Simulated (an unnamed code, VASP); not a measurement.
# Cross-check of HfTe between VASP and the unnamed code, part 2 of 2

Wanted: the spread between two codes on one cell, functional and k mesh. The cell is invented: As first built, before any earlier steps moved the atoms or strained the cell (in the runner's words): it takes the CeTe structure with some of its atoms replaced by other elements, volume scaled by an estimate. It may not be a known or stable phase. The cell is taken from a series of VASP runs on this material, whose earlier steps may have relaxed, scaled or displaced it; both programs get it as it stands. Valence electrons are named where the data sets of a main pair hold unlike numbers.

VASP 6.6.1 and the unnamed code.

So far: Starting point; VASP: band structure, RPBE with D4; the unnamed code: band structure, RPBE with D4; Differences.

## (5) the unnamed code: single point, RPBE with D4

Level of this step: the unnamed code beside VASP: Kohn-Sham DFT, plane waves, RPBE with D4 (unnamed code).

A single point takes one fixed geometry, so differences don't come from the geometry; what else differs is listed under the comparison.

The cell is taken from a series of VASP runs on this material, whose earlier steps may have relaxed, scaled or displaced it; both programs get it as it stands.

input.yaml reads:

```yaml
crystal:
  lattice:
    - [0.0, 2.8789042344, 2.8789042344]
    - [2.8789042344, 0.0, 2.8789042344]
    - [2.8789042344, 2.8789042344, 0.0]
  atoms:
    - { symbol: Hf, position: [0.0, 0.0, 0.0] }
    - { symbol: Te, position: [0.5, 0.5, 0.5] }
hamiltonian:
  xc: rpbe
  pseudopotentials: { kind: paw }
  dispersion: d4
kpoints:
  mp_grid: { grid: [10, 10, 10] }
scf:
  occupations: { method: tetrahedron }
output:
  forces: true
  stress: true
```

Launch:

```console
$ dft run input.yaml --threads 2 --pin off --max-ram 4608MiB --backend cpu --events-out ev --progress --plain --runs-dir out
```

Numbers of over 12 decimals in the logs are rounded to 6 here.

The log of the run:

```text
Warning: output.forces, output.stress, relax.cell or npt_langevin: where a Kohn–Sham band that disperses or a degenerate level is filled in part under the method tetrahedron, the forces or the stress that this run publishes need not agree with its energy (scf.occupations.method in the input reference, under Limitations); prefer a smearing scheme for the forces or the stress
[...]
k-point 0: bands = [... 17 lower, 15.4946, 15.4946, 15.4946, 16.5286, 16.5286, 16.5286, 17.1423, 17.1423, ... 1 higher]
  k-point 1: bands = [... 17 lower, 14.4200, 14.8589, 14.8589, 16.7281, 16.7281, 16.8910, 17.9018, 17.9018, ... 1 higher]
  k-point 2: bands = [... 17 lower, 12.8213, 13.9996, 13.9996, 17.1255, 17.1255, 17.1349, 19.2967, 19.2967, ... 1 higher]
  k-point 46: bands = [... 17 lower, 11.8369, 12.1693, 12.3534, 17.1988, 17.8483, 18.5248, 19.5454, 19.8649, ... 1 higher]
[key lines of the parts left out:]
SCF converged after 7 iterations
Free energy (F): -22724.168191 eV
Fermi energy:    17.640660 eV
P = ⅓ Tr σ = 0.6972 GPa (6.972 kbar)
```

It took 4.2 s on 2 threads of Arm Neoverse N1, shared host; peak memory 0.36 GiB.

The run ends at a pressure of 0.70 GPa.

## (6) VASP: single point, RPBE with D4

The same cell, functional, mesh and smearing now go to VASP, with its own data sets.

INCAR reads:

```
SYSTEM = HfTe
PREC = Accurate
ENCUT = 400
EDIFF = 1E-06
NELM = 100
ISMEAR = -5
SIGMA = 0.05
LREAL = .FALSE.
ALGO = Normal
GGA = RP
IVDW = 13
LORBIT = 11
LWAVE = .FALSE.
LCHARG = .FALSE.
NEDOS = 2001
```

POSCAR reads:

```
HfTe
1.0
    0.0000000000      2.8789042344      2.8789042344
    2.8789042344      0.0000000000      2.8789042344
    2.8789042344      2.8789042344      0.0000000000
Hf Te
1 1
Direct
    0.0000000000      0.0000000000      0.0000000000
    0.5000000000      0.5000000000      0.5000000000
```

KPOINTS reads:

```
Automatic mesh
0
Gamma
10 10 10
0 0 0
```

Potentials, in the order of the species: Hf_pv and Te (PBE family, release 64).

Launch:

```console
$ mpirun -np 1 vasp_std
```

The log of the run:

```text
[banner, memory and clock lines left out]
running    1 mpi-ranks, on    1 nodes
[...]
[... a notice as in an earlier step ...]

 LDA part: xc-table for (Slater+PW92), standard interpolation
 POSCAR, INCAR and KPOINTS ok, starting setup
[...]
entering main loop
       N       E                     dE             d eps       ncg     rms          rms(c)
DAV:   1     0.385168002204E+02    0.38517E+02   -0.68333E+03  1160   0.949E+02
DAV:   2    -0.107535582406E+02   -0.49270E+02   -0.46447E+02  1392   0.191E+02
DAV:   3    -0.129209613754E+02   -0.21674E+01   -0.21111E+01  1460   0.317E+01
DAV:   4    -0.129589667976E+02   -0.38005E-01   -0.37825E-01  1324   0.489E+00
[...]
DAV:  11    -0.124889113241E+02   -0.11192E-04   -0.80813E-05  1248   0.549E-02    0.344E-02
DAV:  12    -0.124889066190E+02    0.47051E-05   -0.93894E-06  1220   0.212E-02    0.558E-03
DAV:  13    -0.124889067559E+02   -0.13695E-06   -0.70451E-07   636   0.693E-03
 [... a notice as in an earlier step ...]

   1 F= -.13883619E+02 E0= -.13883619E+02  d E =0.000000E+00
|                                                                             |
|           W    W    AA    RRRRR   N    N  II  N    N   GGGG   !!!           |
|           W    W   A  A   R    R  NN   N  II  NN   N  G    G  !!!           |
|           W    W  A    A  R    R  N N  N  II  N N  N  G       !!!           |
|           W WW W  AAAAAA  RRRRR   N  N N  II  N  N N  G  GGG   !            |
|           WW  WW  A    A  R   R   N   NN  II  N   NN  G    G                |
|           W    W  A    A  R    R  N    N  II  N    N   GGGG   !!!           |
|                                                                             |
|     Tetrahedron method does not include variations of the Fermi             |
|     occupations, so forces and stress will be inaccurate. We suggest        |
|     using a different smearing scheme ISMEAR = 1 or 2 for metals in         |
|     relaxations.                                                            |
|                                                                             |
```

Hardware: 1 MPI rank of Intel Xeon 6975P-C (Granite Rapids), shared host.

From OUTCAR (step 6):

```text
  Edisp (eV):   -1.39471

  Total       0.08611     0.08611     0.08611     0.00000     0.00000    -0.00000
  in kB       2.89109     2.89109     2.89109     0.00000     0.00000    -0.00000
  external pressure =        2.89 kB  Pullay stress =        0.00 kB

 POSITION                                       TOTAL-FORCE (eV/Angst)
 -----------------------------------------------------------------------------------
      0.00000      0.00000      0.00000        -0.000000      0.000000     -0.000000
      2.87890      2.87890      2.87890         0.000000     -0.000000      0.000000
 -----------------------------------------------------------------------------------
    total drift:                               -0.000000      0.000000      0.000000

  FREE ENERGIE OF THE ION-ELECTRON SYSTEM (eV)
  ---------------------------------------------------
  free  energy   TOTEN  =       -13.8836190409 eV

  energy  without entropy=      -13.8836190409  energy(sigma->0) =      -13.88361904

[... 1 part as in an earlier step ...]

[... 2 further parts left out ...]
[key lines of the parts left out:]
E-fermi :   8.6039
```

With tetrahedra the forces and stress of a metal are not exact derivatives of the energy.

## (7) Differences

What differs besides the data sets and the points named for the pairs above, as far as they apply: the data sets hold 42 valence electrons in the unnamed code (on its default PAW (the set named soft_2) files) and 16 in VASP. Total energies have different zeros and are not compared.

Both answers:

| quantity | unnamed code | VASP | difference |
| --- | --- | --- | --- |
| pressure (GPa) | 0.70 | 0.29 | +0.41 |

## (8) VASP: band structure, r2SCAN

With cell and atoms fixed, the geometry can't cause a difference; cores, projectors, grids and the points listed under the comparison can.

INCAR reads:

```
SYSTEM = HfTe
PREC = Accurate
ENCUT = 400
EDIFF = 1E-06
NELM = 100
ISMEAR = 0
SIGMA = 0.05
LREAL = .FALSE.
ALGO = Normal
METAGGA = R2SCAN
LASPH = .TRUE.
LORBIT = 11
LWAVE = .FALSE.
LCHARG = .FALSE.
```

POSCAR is that of step 6.

KPOINTS reads:

```
Automatic mesh
0
Gamma
7 7 7
0 0 0
```

KPOINTS_OPT reads:

```
Line mode
16
Line-mode
Reciprocal
  0.00000000   0.00000000   0.00000000 GAMMA
  0.50000000   0.00000000   0.50000000 X

  0.50000000   0.00000000   0.50000000 X
  0.50000000   0.25000000   0.75000000 W

  0.50000000   0.25000000   0.75000000 W
  0.37500000   0.37500000   0.75000000 K

  0.37500000   0.37500000   0.75000000 K
  0.00000000   0.00000000   0.00000000 GAMMA

  0.00000000   0.00000000   0.00000000 GAMMA
  0.50000000   0.50000000   0.50000000 L

  0.50000000   0.50000000   0.50000000 L
  0.62500000   0.25000000   0.62500000 U

  0.62500000   0.25000000   0.62500000 U
  0.50000000   0.25000000   0.75000000 W

  0.50000000   0.25000000   0.75000000 W
  0.50000000   0.50000000   0.50000000 L

  0.50000000   0.50000000   0.50000000 L
  0.37500000   0.37500000   0.75000000 K

  0.62500000   0.25000000   0.62500000 U
  0.50000000   0.00000000   0.50000000 X
```

Launch:

```console
$ mpirun -np 1 vasp_std
```

The log of the run:

```text
[banner, memory and clock lines left out]
running    1 mpi-ranks, on    1 nodes
[...]
[... a notice as in an earlier step ...]

 LDA part: xc-table for (None), standard interpolation
 POSCAR, INCAR and KPOINTS ok, starting setup
[...]
entering main loop
       N       E                     dE             d eps       ncg     rms          rms(c)
DAV:   1    -0.217263441137E+02   -0.21726E+02   -0.71098E+03   480   0.987E+02
DAV:   2    -0.724785177458E+02   -0.50752E+02   -0.48170E+02   604   0.194E+02
DAV:   3    -0.746962920479E+02   -0.22178E+01   -0.21612E+01   656   0.323E+01
DAV:   4    -0.747271981315E+02   -0.30906E-01   -0.30831E-01   544   0.444E+00
[...]
DAV:  10    -0.709926695666E+02   -0.10946E-03   -0.29973E-04   536   0.130E-01    0.128E-01
DAV:  11    -0.709926817304E+02   -0.12164E-04   -0.52437E-05   552   0.504E-02    0.177E-02
DAV:  12    -0.709926821998E+02   -0.46941E-06   -0.22093E-06   516   0.119E-02
 [... a notice as in an earlier step ...]

   1 F= -.70992682E+02 E0= -.70991148E+02  d E =-.306842E-02
 Start KPOINTS_OPT (optional k-point list driver)
k-point batch [1-20\160]
       N       E                     dE             ncg
DAV:   1    -0.138967414347E+04   -0.66650E+04      488
DAV:   2    -0.239100786364E+04   -0.10013E+04      624
DAV:   3    -0.243387682441E+04   -0.42869E+02      580
DAV:   4    -0.243509437105E+04   -0.12175E+01      596
DAV:   5    -0.243517414996E+04   -0.79779E-01      576
DAV:   6    -0.243517602524E+04   -0.18753E-02      596
DAV:   7    -0.243517607769E+04   -0.52448E-04      520
DAV:   8    -0.243517607863E+04   -0.94093E-06      380
[...]
k-point batch [141-160\160]
       N       E                     dE             ncg
DAV:   1    -0.151240413651E+04   -0.11912E+05      488
DAV:   2    -0.249225086708E+04   -0.97985E+03      624
DAV:   3    -0.253237924757E+04   -0.40128E+02      576
DAV:   4    -0.253305450233E+04   -0.67525E+00      612
DAV:   5    -0.253306990088E+04   -0.15399E-01      600
DAV:   6    -0.253307044071E+04   -0.53983E-03      640
DAV:   7    -0.253307045623E+04   -0.15515E-04      560
DAV:   8    -0.253307045644E+04   -0.21134E-06      376
```

Parts of OUTCAR (step 8):

```text
  Total        0.5479134      0.5479134      0.5479134     -0.0000000     -0.0000000      0.0000000
  in kB       18.3954679     18.3954679     18.3954679     -0.0000000     -0.0000000      0.0000000
  external PRESSURE =      18.3954679 kB  Pullay stress =       0.0000000 kB

 POSITION                                       TOTAL-FORCE (eV/Angst)
 -----------------------------------------------------------------------------------
      0.00000      0.00000      0.00000        -0.000000      0.000000      0.000000
      2.87890      2.87890      2.87890         0.000000     -0.000000     -0.000000
 -----------------------------------------------------------------------------------
    total drift:                               -0.000000      0.000000      0.000000

  FREE ENERGIE OF THE ION-ELECTRON SYSTEM (eV)
  ---------------------------------------------------
  free  energy   TOTEN  =       -70.9926821998 eV

  energy  without entropy=      -70.9896137844  energy(sigma->0) =      -70.99114799

[... 2 parts as in an earlier step ...]

[... 1 further part left out ...]
[key lines of the parts left out:]
E-fermi :   8.6632
```

## (9) the unnamed code: band structure, r2SCAN

The same cell, functional, mesh and smearing now go to the unnamed code, which takes its cutoff from its data sets.

The cell is taken from a series of VASP runs on this material, whose earlier steps may have relaxed, scaled or displaced it; both programs get it as it stands.

input.yaml reads:

```yaml
crystal:
  lattice:
    - [0.0, 2.8789042344, 2.8789042344]
    - [2.8789042344, 0.0, 2.8789042344]
    - [2.8789042344, 2.8789042344, 0.0]
  atoms:
    - { symbol: Hf, position: [0.0, 0.0, 0.0] }
    - { symbol: Te, position: [0.5, 0.5, 0.5] }
hamiltonian:
  xc: r2scan
  pseudopotentials: { kind: paw }
kpoints:
  mp_grid: { grid: [7, 7, 7] }
  band_path:
    path:
      - [0.0, 0.0, 0.0]
      - [0.16667, 0.0, 0.16667]
      - [0.33333, 0.0, 0.33333]
      - [0.5, 0.0, 0.5]
      - [0.5, 0.08333, 0.58333]
      - [0.5, 0.18333, 0.68333]
      - [0.5, 0.25, 0.75]
      - [0.45, 0.3, 0.75]
      - [0.40833, 0.34167, 0.75]
      - [0.35, 0.35, 0.7]
      - [0.225, 0.225, 0.45]
      - [0.075, 0.075, 0.15]
      - [0.03333, 0.03333, 0.03333]
      - [0.23333, 0.23333, 0.23333]
      - [0.4, 0.4, 0.4]
      - [0.51667, 0.46667, 0.51667]
      - [0.55833, 0.38333, 0.55833]
      - [0.60833, 0.28333, 0.60833]
      - [0.60833, 0.25, 0.64167]
      - [0.55833, 0.25, 0.69167]
      - [0.51667, 0.25, 0.73333]
      - [0.5, 0.3, 0.7]
      - [0.5, 0.38333, 0.61667]
      - [0.5, 0.48333, 0.51667]
      - [0.475, 0.475, 0.55]
      - [0.425, 0.425, 0.65]
      - [0.38333, 0.38333, 0.73333]
      - [0.59167, 0.18333, 0.59167]
      - [0.55, 0.1, 0.55]
      - [0.5, 0.0, 0.5]
    npoints: 1
scf:
  occupations: { method: gaussian, width: 0.05 }
  n_extra_bands: 7
output:
  forces: true
  stress: true
  eigenvalues: true
```

Launch:

```console
$ dft run input.yaml --threads 2 --pin off --max-ram 4608MiB --backend cpu --events-out ev --progress --plain --runs-dir out
```

The log of the run:

```text
[...]
Crystal: 2 atoms, lattice volume = 47.721 Å³
Basis set: ecut = 500 eV, 1243 PW (Γ), exchange–correlation on 120×120×120 points (64 copies of the dense FFT grid, shifted against one another)
Bands: 28, of which v1, the nominal top of the filled ones, is band 21 counted from 1 (20 counted from 0)
Symmetry: 48 space group operations
[...]
k-points: 20 of 343
[...]
k-point 0: bands = [... 17 lower, 15.1891, 15.1891, 15.1891, 16.4705, 16.4705, 16.4705, 17.1107, 17.1107, ... 3 higher]
  k-point 1: bands = [... 17 lower, 13.4480, 14.1753, 14.1753, 16.8300, 16.8300, 17.0085, 18.4486, 18.4486, ... 3 higher]
  k-point 2: bands = [... 17 lower, 11.1849, 13.0734, 13.0734, 17.4788, 17.6140, 17.6140, 20.6286, 20.6286, ... 3 higher]
  k-point 19: bands = [... 17 lower, 11.1347, 11.5282, 12.3264, 17.1711, 18.3971, 18.5357, 19.5985, 20.1306, ... 3 higher]
[key lines of the parts left out:]
SCF converged after 7 iterations
Free energy (F): -22728.314789 eV
Fermi energy:    17.692779 eV
P = ⅓ Tr σ = 2.2511 GPa (22.511 kbar)
```

Elapsed: 9 s, on 2 threads; peak memory 0.44 GiB.

## (10) Differences

What differs besides the data sets and the points named for the pairs above, as far as they apply: VASP keeps PBE cores, the unnamed code makes them for the functional; the data sets hold 42 valence electrons in the unnamed code (on its default PAW (the set named soft_2) files) and 16 in VASP; the cutoff is 500 eV in the unnamed code and 400 eV in VASP. Total energies have different zeros and are not compared.

Compared:

| quantity | unnamed code | VASP | difference |
| --- | --- | --- | --- |
| pressure (GPa) | 2.25 | 1.84 | +0.41 |

Levels from 3 eV below to 2 eV above the Fermi level differ by 10 meV r.m.s. and 25 meV at most; each VASP level is matched to the nearest of the unnamed code, which flatters the figure a little.

## (11) Results

| Property | Result |
| --- | --- |
| r.m.s. difference of levels near the Fermi level (band structure, RPBE with D4) | 3.2 meV |
| difference in pressure (single point, RPBE with D4) | 0.41 GPa |
| r.m.s. difference of levels near the Fermi level (band structure, r2SCAN) | 9.6 meV |

What this shows: The difference in pressure is 0.41 GPa (single point, RPBE with D4), within the 1 GPa picked in this series as the mark of a large difference. The data sets hold unlike numbers of valence electrons (42 in the unnamed code and 16 in VASP), so part of the differences may come from the potentials. How closely two codes agree says nothing of how well the functional describes the real material.

## A check: too few bands

The log of VASP's band run in step 8 has this warning:

```text
|     Your highest band is occupied at some k-points! Unless you are          |
|     performing a calculation for an insulator or semiconductor, without     |
|     unoccupied bands, you have included TOO FEW BANDS!! Please increase     |
|     the parameter NBANDS in file INCAR to ensure that the highest band      |
|     is unoccupied at all k-points. It is always recommended to include      |
|     a few unoccupied bands to accelerate the convergence of                 |
|     molecular-dynamics runs (even for insulators or semiconductors),        |
|     since the presence of unoccupied bands improves wavefunction            |
|     prediction and helps to suppress 'band-crossings'.                      |
```

With 12 bands, the top one holds electrons at some k points. With no empty band above it, the run can't tell whether further states should hold some too. If they should, the Fermi level and all that follows from it are off.

The rerun has more bands. Changes to INCAR:

```diff
+KPAR = 2
+NBANDS = 32
```

KPAR shares the k points among the ranks. Started by `mpirun -np 2 vasp_std`, it ends with:

```text
DAV:  11    -0.709926845385E+02   -0.31584E-04   -0.34236E-05  1544   0.271E-02    0.402E-02
DAV:  12    -0.709926820536E+02    0.24849E-05   -0.21307E-06  1568   0.574E-03    0.181E-02
DAV:  13    -0.709926822445E+02   -0.19087E-06   -0.39099E-07  1200   0.232E-03
   1 F= -.70992682E+02 E0= -.70991148E+02  d E =-.306829E-02
```

Before and after:

| run | bands | energy (eV) | Fermi energy (eV) | pressure (GPa) |
| --- | --- | --- | --- | --- |
| first run | 12 | -70.9911 | 8.663 | 1.84 |
| the same again | 12 | -70.9911 | 8.663 | 1.84 |
| test | 24 | -70.9911 | 8.663 | 1.83 |
| rerun | 32 | -70.9911 | 8.663 | 1.84 |

The last step of the series changes these results by at most 0.001 eV and 0.01 GPa, which is about how well the rerun is converged in this setting. The warning on the bands is gone from the rerun's log. The first run was on 1 MPI rank of Intel Xeon 6975P-C (Granite Rapids), shared host. The new runs used another build of VASP 6.6.1, on 2 MPI ranks of AMD EPYC (Zen 3) in a virtual machine, shared host.

The tabulated results hardly change.

Beside the unnamed code, whose run is unchanged (differences are the unnamed code less VASP):

| quantity | unnamed code | VASP, first | VASP, rerun | difference, first | difference, rerun |
| --- | --- | --- | --- | --- | --- |
| pressure (GPa) | 2.25 | 1.84 | 1.84 | +0.41 | +0.41 |

## A check: too few bands and LASPH was left off

Step 2, named below, is in an earlier part.

The log of VASP's band run in step 2 has this warning:

```text
|     Your highest band is occupied at some k-points! Unless you are          |
|     performing a calculation for an insulator or semiconductor, without     |
|     unoccupied bands, you have included TOO FEW BANDS!! Please increase     |
|     the parameter NBANDS in file INCAR to ensure that the highest band      |
|     is unoccupied at all k-points. It is always recommended to include      |
|     a few unoccupied bands to accelerate the convergence of                 |
|     molecular-dynamics runs (even for insulators or semiconductors),        |
|     since the presence of unoccupied bands improves wavefunction            |
|     prediction and helps to suppress 'band-crossings'.                      |
```

With 12 bands, the top one holds electrons at some k points. With no empty band above it, the run can't tell whether further states should hold some too. If they should, the Fermi level and all that follows from it are off.

The input of the same run doesn't set LASPH, which is off by default. Inside the PAW spheres, exchange and correlation then miss part of what the density's non-spherical shape contributes. That usually matters most for d and f shells, such as those of Hf, and VASP doesn't warn of it.

The rerun has more bands and turns LASPH on. Changes to INCAR:

```diff
+KPAR = 2
+NBANDS = 32
+LASPH = .TRUE.
```

KPAR shares the k points among the ranks. The runs side by side:

| run | bands | LASPH | pressure (GPa) |
| --- | --- | --- | --- |
| first run | 12 | off | -0.04 |
| the same again | 12 | off | -0.04 |
| test | 24 | on | -0.04 |
| rerun | 32 | on | -0.03 |

The last two rows agree within 0.01 GPa, so these results are converged in these settings to about that. The warning on the bands is gone from the rerun's log. The first run was on 1 MPI rank of Intel Xeon 6975P-C (Granite Rapids), shared host. The new runs used another build of VASP 6.6.1, on 2 MPI ranks of AMD EPYC (Zen 3) in a virtual machine, shared host.

Other runs of this study shared this setting, and were rerun too:

| run | quantity | first | rerun |
| --- | --- | --- | --- |
| RPBE with D4 density-of-states run (step 6) | pressure (GPa) | 0.29 | 0.29 |

The pressure goes from -0.04 to -0.03 GPa. The other numbers above are still those of the first settings.

Beside the unnamed code, whose run is unchanged (differences are the unnamed code less VASP):

| quantity | unnamed code | VASP, first | VASP, rerun | difference, first | difference, rerun |
| --- | --- | --- | --- | --- | --- |
| pressure (GPa), RPBE with D4 density-of-states run (step 6) | 0.70 | 0.29 | 0.29 | +0.41 | +0.41 |

[Lines on the potential files, build, host, timing and source positions are cut from VASP's logs without a mark.]

[Logs are printed without paths, hosts, clocks, repeated set-up lines and the standing remarks that a program may print on its own settings, such as how far it seeks lower states.]

[Hosts, paths, dates, database ids (printed as entryN), source tags and the programs' standing remarks are cut or masked in the printed files.]

[VASP runs that did not converge can be left out without a line of their own.]
